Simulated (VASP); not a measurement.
**Al: relaxation of cell and atoms with PBE**

Al:

```xyz
6
Lattice="2.4444 -2.9872 0.0000 2.4444 2.9872 0.0000 0.0000 0.0000 7.3794" Properties=species:S:1:pos:R:3 pbc="T T T"
Al    2.4444    1.7451    4.9275
Al    2.4444   -1.7451    4.9275
Al    2.4444   -1.7451    2.4519
Al    2.4444    1.7451    2.4519
Al    2.4444    1.2415    0.0000
Al    2.4444   -1.2415    0.0000
```

The cell was built from a structure type or drawn by symmetry, and may not be a known phase.

```yaml
Program: VASP 6.6.1
Task: relaxation of cell and atoms
Functional: PBE
Potentials_or_basis: VASP PAW PBE potentials, release 64 (Al)
Cutoff: 600 eV
k_mesh: 4 × 4 × 4
Occupations: gaussian, width 0.1 eV
Spin: no spin polarisation
Dipole_correction: no
Further_INCAR_settings: ALGO = Normal; EDIFF = 1e-06; IBRION = 2; EDIFFG = -0.04; NSW = 90; ISIF = 3
```

- Relaxed volume: 20.09 Å³/atom
- Relaxed cell: a = 3.789 Å, b = 3.789 Å, c = 8.400 Å, α = 90.00°, β = 90.00°, γ = 89.83°
- Space group after relaxing (to 0.1 Å): P4/mmm (No. 123)
- Energy gained by relaxing: 346.0 meV/atom
- Ionic steps: 24
- Pressure after relaxing: -0.1 GPa
- Largest force after relaxing: 0.012 eV/Å

Forces in eV/Å, atoms in the order of the input:
```
Al   0.000 -0.002 -0.012
Al   0.000  0.002 -0.012
Al   0.000  0.002  0.012
Al   0.000 -0.002  0.012
Al   0.000 -0.001  0.000
Al   0.000  0.001  0.000
```

Stress tensor (GPa, compression positive):
```
-0.11  0.00  0.00
 0.00 -0.13  0.00
 0.00  0.00  0.07
```

The path:
| step | energy change (eV) | largest force (eV/Å) | pressure (GPa) | volume (Å³) |
| --- | --- | --- | --- | --- |
| 1 | 0.0000 | 0.5458 | 16.30 | 107.77 |
| 2 | -1.1223 | 0.3608 | -2.42 | 138.75 |
| 3 | -1.1605 | 0.4270 | -0.24 | 132.50 |
| 4 | -1.1610 | 0.4209 | -0.46 | 133.09 |
| 5 | -1.2148 | 0.3851 | -0.62 | 132.51 |
| 6 | -1.3897 | 0.3942 | -1.23 | 130.70 |
| 7 | -1.7826 | 0.4805 | -1.74 | 126.81 |
| 8 | 0.2322 | 4.8673 | 8.88 | 117.94 |
| 9 | -1.7709 | 0.6229 | -1.50 | 126.24 |
| 10 | -1.7538 | 0.8024 | 0.35 | 122.25 |
| 11 | -1.8524 | 0.5931 | -1.13 | 124.85 |
| 12 | -1.8666 | 0.5179 | -0.71 | 123.84 |
| 13 | -1.8959 | 0.4325 | -0.36 | 122.61 |
| 14 | -1.8977 | 0.4990 | -0.24 | 122.24 |
| 15 | -1.9606 | 0.4392 | -0.25 | 121.76 |
| 16 | -2.0312 | 0.3195 | -0.24 | 120.86 |
| 17 | -1.9145 | 0.3801 | 1.65 | 118.87 |
| 18 | -2.0412 | 0.2555 | 0.02 | 120.40 |
| 19 | -2.0624 | 0.1925 | 0.30 | 120.10 |
| 20 | -2.0628 | 0.2038 | 0.36 | 120.05 |
| 21 | -2.0724 | 0.1386 | 0.02 | 120.54 |
| 22 | -2.0738 | 0.0998 | -0.15 | 120.83 |
| 23 | -2.0756 | 0.0481 | -0.10 | 120.69 |
| 24 | -2.0761 | 0.0123 | -0.06 | 120.56 |

Final structure:
```
Al
1.0
     2.68280   -2.67504    0.00000
     2.68280    2.67504    0.00000
     0.00000    0.00000    8.39977
Al
6
Direct
  0.24998 0.75002 0.66688
  0.75002 0.24998 0.66688
  0.75002 0.24998 0.33312
  0.24998 0.75002 0.33312
  0.24998 0.75002 0.00000
  0.75002 0.24998 0.00000
```

Levels at points of the mesh, in eV from the Fermi level:
```
           k point  band 5  band 6  band 7  band 8  band 9  band 10  band 11  band 12
(0.00, 0.00, 0.00)   -1.19   -0.20   -0.18    0.39    1.54     1.54     1.56     2.21
(0.50, 0.00, 0.00)   -4.90   -4.90    1.04    1.04    1.05     1.05     2.13     2.13
(0.50, 0.50, 0.00)   -2.82   -2.81   -2.78   -2.77   -2.11    -2.10    -2.10    -2.09
(0.00, 0.00, 0.50)    0.24    0.25    0.27    0.28    0.87     0.88     2.86     2.92
(0.50, 0.00, 0.50)   -3.01   -3.00   -1.67   -1.67    2.57     2.57     2.58     2.58
(0.50, 0.50, 0.50)   -3.46   -3.45   -3.44   -3.44   -0.75    -0.74    -0.41    -0.26
```

Run time: 3.5 min on 1 thread of Intel(R) Xeon(R) Platinum 8488C (Sapphire Rapids) (shared host), peak memory 0.24 GiB.

Caveat: the k points lie up to 0.41 Å⁻¹ apart in the final cell; the highest band isn't always empty, so the run may have too few bands.

A second look at the settings:

The output of the VASP run above holds a warning:

```
Your highest band is occupied at some k-points! Unless you are
performing a calculation for an insulator or semiconductor, without
unoccupied bands, you have included TOO FEW BANDS!! Please increase
the parameter NBANDS in file INCAR to ensure that the highest band
is unoccupied at all k-points. It is always recommended to include
a few unoccupied bands to accelerate the convergence of
molecular-dynamics runs (even for insulators or semiconductors),
since the presence of unoccupied bands improves wavefunction
prediction and helps to suppress 'band-crossings'.
```

With 13 bands the highest one wasn't always empty. A run without an empty band can't tell whether further states should be occupied, and if they should, its results are off.

So the calculation was run again with this line in the INCAR, all else as before:

```
NBANDS = 19
```

The warning no longer appears.

|  | first run | second run |
| --- | --- | --- |
| relaxed volume per atom (Å³) | 20.09 | 20.17 |
| relaxed length of the first cell vector (Å) | 3.789 | 3.791 |
| relaxed length of the third cell vector (Å) | 8.400 | 8.420 |

Here the values hardly move, which could only be known by checking.

Both runs used VASP 6.6.1, the later one in a build with local bug fixes. The second took 5.7 min on one core of an Intel Xeon 6975P-C, on a shared host.

The run was launched with:

```sh
cat potpaw_PBE.64/Al/POTCAR > POTCAR
mpirun -np 1 vasp_std > vasp.out
```
